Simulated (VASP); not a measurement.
# MgW in VASP: further runs

Runs on MgW. Level: PBEsol. Tasks: single point.

Program: VASP 6.6.1. These are calculated values, not measurements. Logs are shortened: lines on timing, memory, paths and dates and some standing lists are left out, and cuts for length are marked.

## (1) The cell of the first run

The typed cell holds 4 atoms: a = 4.811 Å, b = 3.132 Å, c = 4.433 Å, α = 90.00°, β = 90.00°, γ = 90.00°.

## (2) Single point, PBEsol

INCAR

```
PREC = Accurate ; ENCUT = 600
EDIFF = 1E-6 ; ISMEAR = 0
SIGMA = 0.1 ; LREAL = F
LASPH = T ; NELM = 120
ALGO = Normal ; ISIF = 2
LWAVE = F ; LCHARG = T
GGA = PS ; LELF = T
LVHAR = T ; NBANDS = 32
GGA_COMPAT = F
```

KPOINTS

```
regular mesh
0
Gamma
  4 4 4
```

POSCAR

```
MgW
1.0
    4.8104971171      0.0000000000      0.0149345563
    0.0000000000      3.1315815641      0.0000000000
   -0.0134300569      0.0000000000      4.4329611949
Mg W
2 2
Direct
    0.5000000000      0.2499181982      0.7500000000
    0.5000000000      0.7500818018      0.2500000000
    0.0000000000      0.7487780700      0.7500000000
    0.0000000000      0.2512219300      0.2500000000
```

Potentials or basis: VASP PAW PBE potentials, release 64 (Mg_sv, W_sv).

Started as:

```console
> cat potpaw_PBE.64/Mg_sv/POTCAR potpaw_PBE.64/W_sv/POTCAR > POTCAR
> mpirun -np 1 vasp_std > vasp.out
```

OUTCAR:

```text
PREC = Accurate
   ENCUT = 600
   EDIFF = 1E-6
   ISMEAR = 0
   LREAL = F
   LASPH = T
   NELM = 120
   ISIF = 2
   GGA = PS

 ion  position               nearest neighbor table
   1  0.500  0.250  0.750-   3 2.87   3 2.87   3 2.87   3 2.87
   2  0.500  0.750  0.250-   4 2.87   4 2.87   4 2.87   4 2.87
   3  0.000  0.749  0.750-   4 2.71   4 2.71   4 2.72   4 2.72   1 2.87   1 2.87   1 2.87   1 2.87

   4  0.000  0.251  0.250-   3 2.71   3 2.71   3 2.72   3 2.72   2 2.87   2 2.87   2 2.87   2 2.87

  LATTYP: Found a simple monoclinic cell.
 ALAT       =     4.4329815386
 B/A-ratio  =     0.7064278380
 C/A-ratio  =     1.0851658772
 COS(beta)  =    -0.0000749853

  Lattice vectors:

 A1 = (  -0.0134300569,   0.0000000000,   4.4329611949)
 A2 = (   0.0000000000,   3.1315815641,   0.0000000000)
 A3 = (  -4.8104971171,   0.0000000000,  -0.0149345563)

Analysis of symmetry for initial positions (statically):
=====================================================================
 Subroutine PRICEL returns:
 Original cell was already a primitive cell.

 Routine SETGRP: Setting up the symmetry group for a
 simple monoclinic supercell.

 Subroutine GETGRP returns: Found  4 space group operations
 (whereof  2 operations were pure point group operations)
 out of a pool of  4 trial point group operations.

The static configuration has the point symmetry S_2 .
 The point group associated with its full space group is C_2h.

Analysis of symmetry for dynamics (positions and initial velocities):
=====================================================================
 Subroutine PRICEL returns:
 Original cell was already a primitive cell.

 Routine SETGRP: Setting up the symmetry group for a
 simple monoclinic supercell.

 Subroutine GETGRP returns: Found  4 space group operations
 (whereof  2 operations were pure point group operations)
 out of a pool of  4 trial point group operations.

The dynamic configuration has the point symmetry S_2 .
 The point group associated with its full space group is C_2h.

 Subroutine INISYM returns: Found  4 space group operations
 (whereof  2 operations are pure point group operations),
 and found     1 'primitive' translations

----------------------------------------------------------------------------------------

                                     Primitive cell

  volume of cell :      66.7808

  direct lattice vectors                    reciprocal lattice vectors
     4.810497117  0.000000000  0.014934556     0.207876768  0.000000000  0.000629781
     0.000000000  3.131581564  0.000000000     0.000000000  0.319327464  0.000000000
    -0.013430057  0.000000000  4.432961195    -0.000700333  0.000000000  0.225580724

  length of vectors
     4.810520300  3.131581564  4.432981539     0.207877722  0.319327464  0.225581811

  position of ions in fractional coordinates (direct lattice)
     0.500000000  0.249918198  0.750000000
     0.500000000  0.750081802  0.250000000
     1.000000000  0.748778070  0.750000000
     1.000000000  0.251221930  0.250000000

  ion indices of the primitive-cell ions
   primitive index   ion index
                 1           1
                 2           2
                 3           3
                 4           4

----------------------------------------------------------------------------------------

 KPOINTS: regular mesh

Automatic generation of k-mesh.
 Grid dimensions read from file:
 generate k-points for:    4    4    4

 Generating k-lattice:

  Cartesian coordinates                     Fractional coordinates (reciprocal lattice)
     0.051969192  0.000000000  0.000157445     0.250000000  0.000000000 -0.000000000
     0.000000000  0.079831866  0.000000000     0.000000000  0.250000000  0.000000000
    -0.000175083  0.000000000  0.056395181    -0.000000000  0.000000000  0.250000000

  Length of vectors
     0.051969431  0.079831866  0.056395453

  Shift w.r.t. Gamma in fractional coordinates (k-lattice)
     0.000000000  0.000000000  0.000000000

 Subroutine IBZKPT returns following result:
 ===========================================

 Found     30 irreducible k-points:

 Following reciprocal coordinates:
            Coordinates               Weight
  0.000000  0.000000  0.000000      1.000000
  0.250000  0.000000  0.000000      2.000000
  0.500000  0.000000  0.000000      1.000000
  0.000000  0.250000  0.000000      2.000000
  0.250000  0.250000  0.000000      4.000000
  0.500000  0.250000  0.000000      2.000000
[... 16 lines left out ...]
  0.250000  0.000000  0.500000      2.000000
  0.500000  0.000000  0.500000      1.000000
 [... further k-points ...]
   k-points           NKPTS =     30   k-points in BZ     NKDIM =     30   number of bands    NBANDS=     32
   number of dos      NEDOS =    301   number of ions     NIONS =      4
   total plane-waves  NPLWV =  40320
   dimension x,y,z NGX =    40 NGY =   28 NGZ =   36
   dimension x,y,z NGXF=    80 NGYF=   56 NGZF=   72
   ions per type =               2   2
   NGX,Y,Z   is equivalent  to a cutoff of  13.82, 14.86, 13.50 a.u.
   NGXF,Y,Z  is equivalent  to a cutoff of  27.65, 29.73, 27.00 a.u.
 SYSTEM =  unknown system
   PREC   = accura    normal or accurate (medium, high low for compatibility)
   ISTART =      0    job   : 0-new  1-cont  2-samecut
   ICHARG =      2    charge: 1-file 2-atom 10-const
   ISPIN  =      1    spin polarized calculation?
   LNONCOLLINEAR =      F non collinear calculations
   LSORBIT =      F    spin-orbit coupling
   LASPH  =      T    aspherical Exc in radial PAW
   ENCUT  =  600.0 eV  44.10 Ry    6.64 a.u.   9.61  6.25  8.85*2*pi/ulx,y,z
   NELM   =    120;   NELMIN=  2; NELMDL= -5     # of ELM steps
   EDIFF  = 0.1E-05   stopping-criterion for ELM
   LREAL  =      F    real-space projection
   EDIFFG = 0.1E-04   stopping-criterion for IOM
   NSW    =      0    number of steps for IOM
   IBRION =     -1    ionic relax: 0-MD 1-quasi-New 2-CG
   NFREE  =      0    steps in history (QN), initial steepest desc. (CG)
   ISIF   =      2    stress and relaxation
   ISYM   =      2    0-nonsym 1-usesym 2-fastsym
   POTIM  = 0.5000    time-step for ionic-motion
   TEBEG  =    0.0;   TEEND  =   0.0 temperature during run
   PSTRESS=    0.0 pullay stress
   NELECT =      48.0000    total number of electrons
   NUPDOWN=      -1.0000    fix difference up-down
   EMIN   =  10.00;   EMAX   =-10.00  energy-range for DOS
   EFERMI =   0.00;   METHOD = LEGACY
   ISMEAR =     0;   SIGMA  =   0.10  broadening in eV -4-tet -1-fermi 0-gaus
   EFERMI_NEDOS =   21; number of points for ismear=-14 and -15
   IALGO  =     38    algorithm
   IMIX   =      4    mixing-type and parameters
     AMIX     =   0.40;   BMIX     =  1.00
     AMIX_MAG =   1.60;   BMIX_MAG =  1.00
  volume/ion in A,a.u.               =      16.70       112.66
  Fermi-wavevector in a.u.,A,eV,Ry     =   1.466464  2.771215 29.259547  2.150516
  Thomas-Fermi vector in A             =   2.582198
   LORBIT       =      0    0 simple, 1 ext, 2 COOP (PROOUT), +10 PAW based schemes
   GGA     = PS    functional components
   LHFCALC =     F    Hartree Fock is set to
   AEXX    =    0.0000 exact exchange contribution
   IVDW    =     0    specifies the selected vdW correction
   LEPSILON=     F    determine dielectric tensor
   LRPA    =     F    only Hartree local field effects (RPA)
 non-spin polarized calculation
 Gauss-broadening in eV      SIGMA  =   0.10
  energy-cutoff  :      600.00
  volume of cell :       66.78
 maximum number of plane-waves:      2246
 NGX is ok and might be reduce to    40
   NGX = 19   NGY = 13   NGZ = 17

 number of electron      47.9999991 magnetization

 Free energy of the ion-electron system (eV)
  ---------------------------------------------------
  ext. energy  EPLUGINS =         0.00000000
  ---------------------------------------------------
  free energy    TOTEN  =       -29.11536322 eV

  energy without entropy =      -29.09959552  energy(sigma->0) =      -29.10747937

 E-fermi :   6.6881     XC(G=0): -11.7286

 val. band max:        6.6766450040   @ k =   0.0000   0.5000   0.0000
 cond. band min:       6.6953927416   @ k =   0.5000   0.0000   0.5000
 fundamental gap:      0.0187477376
 Fermi energy:         6.6881172997

 k-point     1 :       0.0000    0.0000    0.0000
  band No.  band energies     occupation
      1     -67.7584      2.00000
      2     -67.7395      2.00000
      3     -66.9394      2.00000
      4     -66.8087      2.00000
      5     -34.8113      2.00000
      6     -34.7362      2.00000
[... 24 lines left out ...]
     31      13.2161      0.00000
     32      14.0386      0.00000

 k-point     2 :       0.2500    0.0000    0.0000
  band No.  band energies     occupation
      1     -67.7584      2.00000
      2     -67.7394      2.00000
      3     -66.9396      2.00000
      4     -66.8087      2.00000
      5     -34.8112      2.00000
      6     -34.7360      2.00000
[... 24 lines left out ...]
     31      12.7839      0.00000
     32      13.2167      0.00000

 k-point     3 :       0.5000    0.0000    0.0000
  band No.  band energies     occupation
      1     -67.7583      2.00000
      2     -67.7393      2.00000
      3     -66.9397      2.00000
      4     -66.8088      2.00000
      5     -34.8110      2.00000
      6     -34.7357      2.00000
[... 24 lines left out ...]
     31      13.2174      0.00000
     32      13.4536      0.00000

 k-point     4 :       0.0000    0.2500    0.0000
  band No.  band energies     occupation
      1     -67.7550      2.00000
      2     -67.7413      2.00000
      3     -66.9155      2.00000
      4     -66.8229      2.00000
      5     -34.7920      2.00000
      6     -34.7402      2.00000
[... 654 lines left out ...]
     31      11.5772      0.00000
     32      11.5772      0.00000

 k-point    23 :       0.2500    0.0000    0.5000
  band No.  band energies     occupation
      1     -67.7488      2.00000
      2     -67.7488      2.00000
      3     -66.8744      2.00000
      4     -66.8744      2.00000
      5     -34.7499      2.00000
      6     -34.7499      2.00000
[... 24 lines left out ...]
     31      14.0450      0.00000
     32      14.0460      0.00000

 k-point    24 :       0.5000    0.0000    0.5000
  band No.  band energies     occupation
      1     -67.7487      2.00000
      2     -67.7487      2.00000
      3     -66.8745      2.00000
      4     -66.8745      2.00000
      5     -34.7499      2.00000
      6     -34.7499      2.00000
[... 24 lines left out ...]
     31      15.6005      0.00000
     32      15.6005      0.00000

 [... further k-points ...]

------------------------ aborting loop because EDIFF is reached ----------------------------------------

  FORCE on cell =-STRESS in cart. coord.  units (eV):
  Direction    XX          YY          ZZ          XY          YZ          ZX
  --------------------------------------------------------------------------------------
  -------------------------------------------------------------------------------------
  Total       -0.0789615      0.0014755      0.1999724      0.0000000      0.0000000     -0.0013770
  in kB       -1.8944113      0.0353984      4.7976536      0.0000000      0.0000000     -0.0330363
  external PRESSURE =       0.9795469 kB  Pullay stress =       0.0000000 kB

 VOLUME and BASIS-vectors are now :
 -----------------------------------------------------------------------------
  energy-cutoff  :      600.00
  volume of cell :       66.78
      direct lattice vectors                 reciprocal lattice vectors
     4.810497117  0.000000000  0.014934556     0.207876768  0.000000000  0.000629781
     0.000000000  3.131581564  0.000000000     0.000000000  0.319327464  0.000000000
    -0.013430057  0.000000000  4.432961195    -0.000700333  0.000000000  0.225580724

 POSITION                                       TOTAL-FORCE (eV/Angst)
 -----------------------------------------------------------------------------------
      2.39518      0.78264      3.33219         0.000000     -0.000299      0.000000
      2.40189      2.34894      1.11571         0.000000      0.000299      0.000000
     -0.01007      2.34486      3.32472         0.000000      0.009388     -0.000000
     -0.00336      0.78672      1.10824        -0.000000     -0.009388      0.000000
 -----------------------------------------------------------------------------------
    total drift:                               -0.000000      0.000000     -0.000000

  FREE ENERGIE OF THE ION-ELECTRON SYSTEM (eV)
  ---------------------------------------------------
  free  energy   TOTEN  =       -29.1153632227 eV

  energy  without entropy=      -29.0995955235  energy(sigma->0) =      -29.10747937
```

Run time: 27 s. Hardware: 1 thread of Intel Xeon 6975P-C (Granite Rapids), shared host; peak memory 0.23 GiB.

What came out:

```yaml
Free_energy: -29.1154 eV
Pressure: 0.1 GPa
Largest_force: 0.009 eV/Å
Band_gap_on_the_k_mesh: zero (bands 24 and 25 overlap by 1.02 eV)
```

Forces on the atoms (eV/Å):
```
Mg   0.000  0.000  0.000
Mg   0.000  0.000  0.000
W    0.000  0.009  0.000
W    0.000 -0.009  0.000
```

Caveat: the k points lie up to 0.50 Å⁻¹ apart, too coarse for converged energies and pressures of a metal; the cutoff is under 1.25 times the usual one of these potentials, so pressure, stress and relaxed cells hold a basis-set (Pulay) error; the PAW data sets were made with another functional, which shifts forces and pressure a little; spin-orbit coupling is left out, which moves the levels of the heavy elements.

## (3) Single point, PBEsol

Changes to INCAR since step 2:

```diff
@@ -1,2 +1,2 @@
-PREC = Accurate ; ENCUT = 600
+PREC = Accurate ; ENCUT = 750
 EDIFF = 1E-6 ; ISMEAR = 0
```

KPOINTS is that of step 2.

POSCAR is that of step 2.

Potentials or basis: VASP PAW PBE potentials, release 64 (Mg_sv, W_sv).

Started as:

```console
> cat potpaw_PBE.64/Mg_sv/POTCAR potpaw_PBE.64/W_sv/POTCAR > POTCAR
> mpirun -np 1 vasp_std > vasp.out
```

Run time: 64 s. Hardware: 1 thread of Intel Xeon Platinum 8259CL at 2.50GHz (Skylake/Cascade Lake), shared host; peak memory 0.27 GiB.

It converged, with:

```yaml
Free_energy: -29.0987 eV
Pressure: -0.1 GPa
Largest_force: 0.009 eV/Å
Band_gap_on_the_k_mesh: zero (bands 24 and 25 overlap by 1.02 eV)
```

Forces in eV/Å, atoms in the order of the input:
```
Mg   0.000  0.000  0.000
Mg   0.000  0.000  0.000
W    0.000  0.009  0.000
W    0.000 -0.009  0.000
```

Stress tensor (GPa, compression positive):
```
-0.39  0.00  0.00
 0.00 -0.22  0.00
 0.00  0.00  0.28
```

Levels at points of the mesh, in eV from the Fermi level:
```
           k point  band 20  band 21  band 22  band 23  band 24  band 25  band 26  band 27  band 28  band 29
(0.00, 0.00, 0.00)    -2.64    -1.86    -0.90    -0.89    -0.01     0.23     2.41     2.46     3.45     4.34
(0.50, 0.00, 0.00)    -3.33    -1.98    -1.84     0.08     0.74     2.09     2.45     2.46     2.67     3.39
(0.00, 0.50, 0.00)    -2.17    -1.33    -1.30    -1.16    -1.14    -0.01     0.04     3.90     3.94     4.87
(0.50, 0.50, 0.00)    -2.52    -1.18    -1.15    -0.55    -0.50    -0.16    -0.14     0.83     0.85     4.42
(0.00, 0.00, 0.50)    -2.38    -1.94    -1.94    -0.13    -0.13     1.04     1.04     1.22     1.22     4.80
(0.50, 0.00, 0.50)    -4.44    -0.99    -0.99     0.01     0.01     1.07     1.07     1.11     1.11     1.38
(0.00, 0.50, 0.50)    -3.14    -2.28    -2.28    -1.07    -1.07     2.67     2.67     3.92     3.92     4.40
(0.50, 0.50, 0.50)    -3.94    -0.83    -0.83    -0.38    -0.38     0.71     0.71     2.54     2.54     3.98
```

Caveat: the k points lie up to 0.50 Å⁻¹ apart, too coarse for converged energies and pressures of a metal; the PAW data sets were made with another functional, which shifts forces and pressure a little; spin-orbit coupling is left out, which moves the levels of the heavy elements.

The «fundamental gap» in VASP's log is the distance between the sampled levels on either side of the Fermi energy, which even a metal has on a finite mesh.

Refining the calculation:

There is a fault in the input of one of the VASP runs behind these results (MgW, PBEsol, 4×4×4 mesh, Mg_sv W_sv). ENCUT = 600 eV leaves little margin over the default cutoff (ENMAX) of the Mg_sv potential. An incomplete basis shows most in the stress, where it acts as a false pressure (Pulay stress), and so also in a relaxed cell. The usual choice for stresses is about 1.3 times the largest ENMAX.

The run was repeated with this line in the INCAR, all else as before:

```
ENCUT = 650
```

|  | first run | second run |
| --- | --- | --- |
| pressure (GPa) | 0.10 | -0.10 |
| largest force on an atom (eV/Å) | 0.009 | 0.009 |

With the change the pressure falls by 0.20 GPa. As far as this setting goes, the second run's values are the better ones. The other settings and the input cell are as before, and weren't tested.

Both runs used VASP 6.6.1, the later one in a build with local bug fixes that don't change this comparison. The second took 32 s on one core of an Intel Xeon 6975P-C, on a shared host.
